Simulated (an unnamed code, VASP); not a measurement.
# Se (Selenium): VASP beside the unnamed code, part 2 of 2

Aim: how closely do two programs agree when they are given the same cell, functional and k mesh? The cell is taken from a series of runs on this material, whose earlier steps may have relaxed, scaled, displaced or heated it; both programs get it as it stands.

VASP 6.6.1 and the unnamed code.

So far: Set-up; VASP: G0W0 gap, HSE06 form with 35 % exact exchange, screening 0.2078 1/A.

### 3. The unnamed code: G0W0 gap, HSE06 form with 35 % exact exchange, screening 0.2078 1/A

Level of this step: the unnamed code beside VASP: G0W0 on Kohn-Sham DFT, plane waves, HSE06 form with 35 % exact exchange, screening 0.2078 1/A (unnamed code).

The unnamed code runs on its PAW soft_1 files.

The same cell, functional and mesh now go to the unnamed code, which takes its cutoff from its data sets.

The input, input.yaml:

```yaml
crystal:
  lattice:
    - [4.3662, 0.0, 0.0]
    - [-2.1831, 3.781240118, 0.0]
    - [0.0, 0.0, 4.9536]
  atoms:
    - { symbol: Se, position: [0.2254, 0.0, 0.3333333333] }
    - { symbol: Se, position: [0.0, 0.2254, 0.6666666667] }
    - { symbol: Se, position: [0.7746, 0.7746, 0.0] }
kpoints:
  mp_grid: { grid: [6, 6, 4] }
hamiltonian:
  xc:
    exchange: pbe
    correlation: pbe
    exx: { coeff: 0.35, omega: 0.2078 }
  pseudopotentials: { kind: paw, paw: { folder: soft_1 } }
scf:
  occupations: { method: fixed }
gw:
  n_empty_bands: 341
  ecut_chi: 150.0
  qp_bands: [v2, c2]
  qp_kpoints: band_edges
  screening: { model: contour_deformation }
```

The run is started by

```bash
dft run input.yaml --threads 3 --pin off --max-ram 92160MiB --backend cuda --events-out ev --progress --plain --runs-dir out --devices 1 --max-vram 13GiB
```

Numbers of over 12 decimals in the logs are rounded to 6 here.

Log:

```text
GPUs: using 1 of 1 available (devices: 1).
Engine: dft, x86_64-unknown-linux-gnu
Pseudopotentials: kind: paw
Pseudopotential: Se, paw, valence charge 16, recommended cutoff 420 eV (normal), soft_1/Se.paw
Functional definition: unnamed
  parameter a_1 = 0.35
  parameter omega_1 = 0.2078/angstrom
  exchange = pbe_x + (-a_1)*pbe_x_sr(omega_1) + a_1*exact_x_sr(omega_1)
  correlation = pbe_c
davidson cushion auto → on  (no smearing: the cushion is to keep the highest requested band from converging to the state above it; pin scf.eigensolver.cushion to override)
device memory: the entry about to start is reckoned to put 0.9 GiB on a device that reports 18.8 GiB free (of which the cap on the GPU budget leaves the run 13.0 GiB)
GPU FFT provider: cuFFT
GPU libraries: cuBLAS 13.8.2, cuFFT 12.4.0, cuSOLVER 12.3.4
Crystal: 3 atoms, lattice volume = 81.782 Å³
Basis set: ecut = 420 eV, 1583 PW (Γ)
Bands: 29, of which v1, the nominal top of the filled ones, is band 24 counted from 1 (23 counted from 0)
Symmetry: 6 space group operations
Space group: P3121 (ITA 152), of the structure as read, at distance tolerance 4.3e-5 Å
k-points: 24 of 144 (time reversal used)
Non-local potential: Se, projectors of the file, l = 0: 2, l = 1: 2, l = 2: 3, l = 3: 1
PAW form: soft (Blöchl's): semilocal exchange-correlation on the pseudo side does not see the compensation charge
PAW frozen core: Se, regenerated for the run's functional, and the local potential with it (the file was generated under x = pbe(κ = 0.804, μ = 0.219515), c = pbe(β = 0.066725))
PAW one-centre angular grid: Se, 590 points (default); XC on 64 Gauss nodes
Initial density: superposition of atomic densities (chi_scale 0.1, normalization cell)
Initial wavefunctions: pseudopotential atomic-orbital guess
GPU buffer pool allocated for 32400 grid points (all kernels)
GPU transforms: local potential and band sums: pruned to the plane-wave sphere, on 30×30×36
Functional: x = pbe(κ = 0.804, μ = 0.219515), c = pbe(β = 0.066725), warm-up for x = pbe(κ = 0.804, μ = 0.219515) + 0.35 (exact − pbe) at short range (hse, ω = 0.2078 Å⁻¹), c = pbe(β = 0.066725)
iter 1 solved again at ethr=8.55e-4 eV; its pass at ethr=1.00e-1 eV (dr2=4.10e-1 eV) is discarded
SCF iter   1: F=—  HF=-16407.300429 eV  |F-HF|=—  |Δ(HF+E_count)|=         —  Δρ=2.79e-2  dr2=3.89e-1  ethr=8.55e-4  ⟨swp⟩=5.6  Hψ=4050  notcnv=0
preconditioner: auto → none  [insulator: Δε(μ)=1.127 eV  Ē_g=10.455 eV  n_scr=20 (ndim 8)  ℏωp=17.4 eV  f_vac=0.063]
SCF iter   2: F=—  HF=-16407.235354 eV  |F-HF|=—  |Δ(HF+E_count)|=   6.51e-2  Δρ=1.24e-2  dr2=7.32e-2  ethr=8.11e-4  ⟨swp⟩=2.0  Hψ=1536  notcnv=0
iter 3 solved again at ethr=3.14e-6 eV; its pass at ethr=1.52e-4 eV (dr2=1.51e-3 eV) is discarded
SCF iter   3: F=—  HF=-16407.230806 eV  |F-HF|=—  |Δ(HF+E_count)|=   4.55e-3  Δρ=1.53e-3  dr2=1.42e-3  ethr=3.14e-6  ⟨swp⟩=4.0  Hψ=3715  notcnv=0
SCF iter   4: F=—  HF=-16407.230590 eV  |F-HF|=—  |Δ(HF+E_count)|=   2.16e-4  Δρ=5.30e-4  dr2=1.28e-4  ethr=2.96e-6  ⟨swp⟩=3.6  Hψ=1801  notcnv=0
SCF iter   5: F=-16407.230612 eV  HF=-16407.230621 eV  |F-HF|=9.30e-6  |Δ(HF+E_count)|=   3.11e-5  Δρ=1.19e-4  dr2=1.08e-5  ethr=2.66e-7  ⟨swp⟩=3.2  Hψ=1888  notcnv=0
SCF 1 stopped early in 5 iterations: F = -16407.230612 eV  dr2 = 1.08e-5
  greatest PAW one-centre occupation: 1.000 electrons in one spin orbital (limit 2), on the Se atom at site 2 (counted from 0), in its partial waves of l = 2
device memory: the entry about to start is reckoned to put 1.6 GiB (of the 1.7 GiB reckoned in all, the device holds 0.1 GiB already) on a device that reports 18.7 GiB free (of which the cap on the GPU budget leaves the run 12.9 GiB)
GPU FFT provider: cuFFT
GPU libraries: cuBLAS 13.8.2, cuFFT 12.4.0, cuSOLVER 12.3.4
Initial density: handed on by an earlier stage of this run
Initial wavefunctions: those handed on with the density
GPU buffer pool allocated for 32400 grid points (all kernels)
GPU transforms: local potential and band sums: pruned to the plane-wave sphere, on 30×30×36
Functional: x = pbe(κ = 0.804, μ = 0.219515) + 0.35 (exact − pbe) at short range (hse, ω = 0.2078 Å⁻¹), c = pbe(β = 0.066725)
Exchange kernel: α = 0.3500, screened, ω = 0.2078 Å⁻¹, Wigner–Seitz truncation, v(0) = 1047.0060 eV·Å³, q-mesh 6×6×4, nearest image of the exchange supercell L = 19.81 Å, pair-density grid 18×18×24, without the augmentation charges, whose exchange is taken in its separable form by FFT convolution over the k-point mesh (sized by the pseudopotential files, 27×27×36 at the most), smooth part of the exact exchange by density-matrix convolution in up to 3.77 GiB of GPU memory as planned if the GPU has room (build and FFT work areas not counted)
Frozen-core exchange: fock
SCF iter   1: F=—  HF=-16413.185396 eV  |F-HF|=—  |Δ(HF+E_count)|=         —  Δρ=6.72e-3  dr2=2.04e-2  ethr=2.26e-7  ⟨swp⟩=8.0  Hψ=3841  notcnv=0
[...]
hybrid outer 2: dexx = +1.178e-5 eV, tail = 8.92e-7 eV, Δε = 7.35e-3 eV (about 5.30e-4 eV left of the loop's levels)
device memory: the entry about to start is reckoned to put 2.2 GiB on a device that reports 38.7 GiB free (of which the cap on the GPU budget leaves the run 13.0 GiB)
NSCF: frozen V_eff on 24 k-points
Exchange-term sweep: 0 of 24 (spin, k) points
Exchange-term sweep: 2 of 24 (spin, k) points
[...]
Exchange-term sweep: 20 of 24 (spin, k) points
Exchange-term sweep: 21 of 24 (spin, k) points
Exchange-term sweep: 22 of 24 (spin, k) points
Exchange-term sweep: 23 of 24 (spin, k) points
Exchange-term sweep: 24 of 24 (spin, k) points
G₀W₀ screening: q 1/24
[... further progress lines ...]
hybrid SCF converged: 2 outer / 12 inner (+5 warm-up), last move |dexx| = 1.18e-5 eV, tail = 8.92e-7 eV
Stability not checked: this state was not tested for a lower state beside it, because the functional holds exact exchange (a hybrid, or Hartree-Fock), whose exchange loop this test does not read (fock_operator; see scf.lower_state_search)
Free energy (F): -16413.194923 eV
Frozen-core exchange: fock
Harris-Foulkes:  -16413.194923 eV  (|F-HF|=1.38e-8)
Internal energy: -16413.194923 eV  (E = F + TS)
E sigma→0 (E₀):  -16413.194923 eV
Fermi energy:    5.866339 eV
--- Per-component energies (eV) ---
  E_band       = -1453.773067
  E_kinetic    = 326.155790
  E_local      = -8411.956696  (includes V_loc(G=0)·N_el)
  E_nonlocal   = -1066.429218
  E_hartree    = 4366.935172
  E_xc         = -186.087783
  E_vxc        = -195.191818  (∫ρ·V_xc dr)
  E_exx        = -286.106805  (= α·E_x^exact, valence–valence)
  E_paw        = -6169.644787  (= ΣΔE_a)
  E_vpaw       = -268.006415  (= ΣTr[D̂ρ^β])
  E_aug_tail   = -0.001122  (compensation charges beyond the density's cutoff)
  E_ewald      = -4981.574654
  E_core_change = -4.484821  (= ΣΔE_core)
  E_smearing   = -0.000000  (= −TS)
  E_closure    = -0.000000  (closes the sum)
  Σ components = -16413.194923   (vs F -16413.194923, Δ=0.00e0)
--- Band table (eV; the first three rows and the last of 24) ---
  k-point 0: bands = [... 20 lower, 1.6840, 3.3380, 3.3380, 5.1656, 8.9481, 8.9481]
  k-point 1: bands = [... 20 lower, 2.0106, 3.4840, 3.8781, 4.7127, 8.4223, 8.4910]
  k-point 2: bands = [... 20 lower, 2.1017, 3.9450, 3.9450, 4.3798, 8.1217, 8.1217]
  k-point 23: bands = [... 20 lower, 0.2201, 4.6092, 5.5575, 5.5575, 7.9889, 9.8225]
  guard bands above this table: 3 of the run's 29 bands. The solve was not asked for them (output.publish_guard_bands: true or output.eigenvalues: true publishes all)
--- G₀W₀: contour deformation, 7 samples at zero and on the imaginary axis and 1 off it, 144 q-points, 341 empty bands' worth ---
  eigenvalues of the whole cell's RPA ε∞ on this k-mesh (on a slab, of 1 + 4πα/V) = 5.4523, 5.4523, 8.1998; static W/v taken at q = 0 is 0.153110
  bands read: the sum over 365 bands ends inside a degenerate multiplet in 2 slots, whose members it reads at an even weight; the widest, k=21: bands 365 to 366 (counted from 1) at 1/2 each
  gw.qp_kpoints: band_edges: 12 of 24 stored k-points solved, in 1 pass; an edge of the gap read off the rows below is read off those points alone
    valence top: of the k-points left out ik 9 came nearest to being solved in a further pass, in band 24 (counted from 1, as in the quasiparticle table): it holds the edge there only if its correction is more favourable than any solved in that band by at least 0.529 eV; those differ by 0.108 eV
    conduction bottom: of the k-points left out ik 4 came nearest to being solved in a further pass, in band 25 (counted from 1, as in the quasiparticle table): it holds the edge there only if its correction is more favourable than any solved in that band by at least 0.440 eV; those differ by 0.060 eV
    ik  band        ε_KS         Σx   Σc(E_QP)       V_xc       Z   E_QP_lin       E_QP  E_QP is
     0    23      3.3380   -17.2978     2.2363   -15.0282  0.7455     3.3047     3.3048  root
     0    24      5.1656   -17.7746     1.7699   -15.8833  0.7719     5.0440     5.0443  root
     0    25      8.9481   -10.3027    -3.9228   -14.2135  0.7779     8.9360     8.9360  root
     0    26      8.9481   -10.3027    -3.9228   -14.2135  0.7779     8.9360     8.9360  root
     1    23      3.8781   -17.4580     2.0636   -15.3279  0.7580     3.8116     3.8117  root
     1    24      4.7127   -17.5040     1.8447   -15.5545  0.7670     4.6077     4.6079  root
     1    25      8.4223    -9.3124    -3.6993   -12.9753  0.7928     8.3859     8.3859  root
     1    26      8.4910   -10.2007    -3.7099   -13.9132  0.7828     8.4937     8.4937  root
     2    23      3.9450   -17.0631     2.0067   -14.9825  0.7546     3.8710     3.8712  root
     2    24      4.3798   -17.6728     1.9278   -15.6551  0.7658     4.2898     4.2900  root
     2    25      8.1217    -8.9692    -3.5831   -12.5088  0.7976     8.0782     8.0781  root
     2    26      8.1217    -8.9692    -3.5831   -12.5088  0.7976     8.0782     8.0781  root
     3    23      3.8651   -17.6333     1.8287   -15.7159  0.7620     3.7763     3.7765  root
     3    24      4.9681   -17.6331     1.7630   -15.7510  0.7705     4.8488     4.8491  root
     3    25      8.8137    -9.8264    -3.7938   -13.5926  0.7853     8.7862     8.7862  root
     3    26      8.9246   -10.1229    -3.8376   -13.9423  0.7815     8.9064     8.9064  root
     5    23      4.2111   -17.1954     1.7543   -15.3311  0.7645     4.1010     4.1013  root
     5    24      4.3867   -17.4281     1.8141   -15.5112  0.7656     4.2838     4.2840  root
     5    25      8.3447    -9.8504    -3.5895   -13.4209  0.7904     8.3257     8.3257  root
     5    26      8.5504    -9.7876    -3.6825   -13.4523  0.7865     8.5327     8.5327  root
     7    23      3.8570   -17.4183     1.6706   -15.6388  0.7653     3.7479     3.7482  root
     7    24      4.6612   -17.5758     1.7663   -15.6975  0.7681     4.5489     4.5492  root
     7    25      8.9067    -9.8115    -3.7339   -13.5175  0.7859     8.8788     8.8788  root
     7    26      9.1923    -9.8401    -3.8218   -13.6251  0.7821     9.1555     9.1555  root
[...]
19    23      4.5219   -17.0765     1.5331   -15.4004  0.7707     4.3786     4.3789  root
    19    24      5.6007   -17.4830     1.1047   -16.1919  0.7835     5.4139     5.4143  root
    19    25      8.4200   -11.1064    -3.6266   -14.7433  0.7842     8.4303     8.4303  root
    19    26      9.6309   -10.0354    -3.9014   -13.8965  0.7749     9.5906     9.5905  root
    23    23      5.5575   -17.6548     1.2045   -16.2678  0.7823     5.3745     5.3749  root
    23    24      5.5575   -17.6548     1.2045   -16.2678  0.7823     5.3745     5.3749  root
    23    25      7.9889   -10.7751    -3.5982   -14.3901  0.7902     8.0057     8.0057  root
    23    26      9.8225   -10.2161    -3.9916   -14.1844  0.7701     9.7993     9.7993  root
```

Elapsed: 76 s, on 1 × NVIDIA H100 80GB HBM3 (shared by up to 6 runs) with 3 threads of AMD EPYC 7R13 (Zen 3), shared host; peak memory 2.1 GiB.

### 4. Side by side

Known differences besides the potentials themselves: exact exchange at q = 0 is treated differently, which shows on coarse meshes; VASP keeps PBE cores, the unnamed code makes them for the functional; fixed occupations in the unnamed code, narrow Gaussian smearing in VASP; the data sets hold 48 valence electrons in the unnamed code (on its PAW soft_1 files) and 18 in VASP; the cutoff is 420 eV in the unnamed code and 300 eV in VASP; the unnamed code integrates over frequency by contour deformation, VASP on a grid of NOMEGA points; the unnamed code's G0W0 levels solve the quasiparticle equation, VASP's are linearised. Total energies have different zeros and are not compared.

Both answers:

| quantity | unnamed code | VASP | difference |
| --- | --- | --- | --- |
| G0W0 gap on the mesh (eV) | 2.34 | 2.15 | +0.19 |
| Kohn-Sham gap under it (eV) | 2.12 | 1.77 | +0.35 |

### 5. Summary of results

```yaml
difference_in_g0w0_gap_on_the_mesh_g0w0_gap_hse06_form_with_35_exact_exchange_screening_0p2078_1_a: 0.19 eV
```

**Reading.** The difference in G0W0 gap on the mesh is 0.19 eV (G0W0 gap, HSE06 form with 35 % exact exchange, screening 0.2078 1/A). The data sets hold unlike numbers of valence electrons (48 in the unnamed code and 18 in VASP), so part of the differences may come from the potentials. What causes the difference of the G0W0 gap, HSE06 form with 35 % exact exchange, screening 0.2078 1/A pair stays open here. Such differences can come from data sets, numerical settings and the points named under the comparisons, not from the functional's error against experiment.

### Correction: the share of exact exchange, and the frequency grid

This part doesn't show the input or log of the run discussed here.

The two programs did not start from the same functional. The comparison was meant to have 35 % exact exchange, as the headings say and as the unnamed code was given, but the INCAR of VASP's G0W0 run has AEXX = 0.25. That is a valid input, so VASP had no reason to object, and the first comparison says nothing about the programs. The ground state, the empty bands and the GW step all have to be run again with the right share.

The frequency grid is coarse too. NOMEGA = 64 has to cover frequencies up to 208 eV, and near 10 eV its points are 0.45 eV apart. A coarse grid also brings a wide broadening, because the default CSHIFT goes as OMEGAMAX/NOMEGA, and that shifts the quasiparticle levels.

The rerun takes more frequencies, sets the end of the grid's dense part (OMEGAMAX), and fixes CSHIFT so that grid and broadening can be tested one at a time. After a fresh ground state and empty bands, the GW step runs with these changes:

```diff
-AEXX = 0.25
+AEXX = 0.35
-HFSCREEN = 0.2
+HFSCREEN = 0.2078
-NOMEGA = 64
+NOMEGA = 384
+MAXMEM = 1400
+OMEGAMAX = 30
+CSHIFT = 0.2
```

MAXMEM only caps each rank's memory. All runs of the test:

| run | NOMEGA | OMEGAMAX (eV) | CSHIFT (eV) | spacing near 10 eV (eV) | gap (eV) |
| --- | --- | --- | --- | --- | --- |
| first run | 64 | default | default | 0.45 | 2.145 |
| with AEXX mended | 64 | default | default | 0.46 | 2.315 |
| test | 192 | 30 | 0.4 | 0.30 | 2.322 |
| test | 192 | 30 | 0.2 | 0.30 | 2.309 |
| rerun | 384 | 30 | 0.2 | 0.15 | 2.310 |

Doubling the grid from 192 to 384 points moves the gap by 1 meV. Halving the broadening from 0.4 to 0.2 eV moves it by 13 meV. The rerun is thus converged in the frequency integration to about 0.02 eV. The first run was on 16 MPI ranks of Intel Xeon Platinum 8559C (Emerald Rapids), shared host. The new runs used another build of VASP 6.6.1, on 32 MPI ranks of AMD EPYC (Zen 4) in a virtual machine, shared host.

The quasiparticle gap on this mesh is 2.31 eV, not 2.15 eV: the first set-up put it 0.16 eV (7 %) too low. The reruns keep the bands, response cutoff and k mesh of the first, so they say nothing about convergence in those.

Beside the unnamed code, whose run is unchanged:

| quantity (eV) | unnamed code | VASP, first | VASP, rerun | difference, first | difference, rerun |
| --- | --- | --- | --- | --- | --- |
| G0W0 gap | 2.34 | 2.15 | 2.31 | +0.19 | +0.03 |
| starting gap | 2.12 | 1.77 | 2.10 | +0.35 | +0.02 |

The two programs' G0W0 gaps were 0.19 eV apart, and now are 0.03 eV apart. Most of the first difference came from VASP's set-up.

[Lines on the potential files, build, host, timing and source positions are cut from VASP's logs without a mark.]

[Logs are printed without paths, hosts, clocks, repeated set-up lines and the standing remarks that a program may print on its own settings, such as how far it seeks lower states.]

[Hosts, paths, dates, database ids (printed as entryN), source tags and the programs' standing remarks are cut or masked in the printed files.]

[VASP runs that did not converge can be left out without a line of their own.]
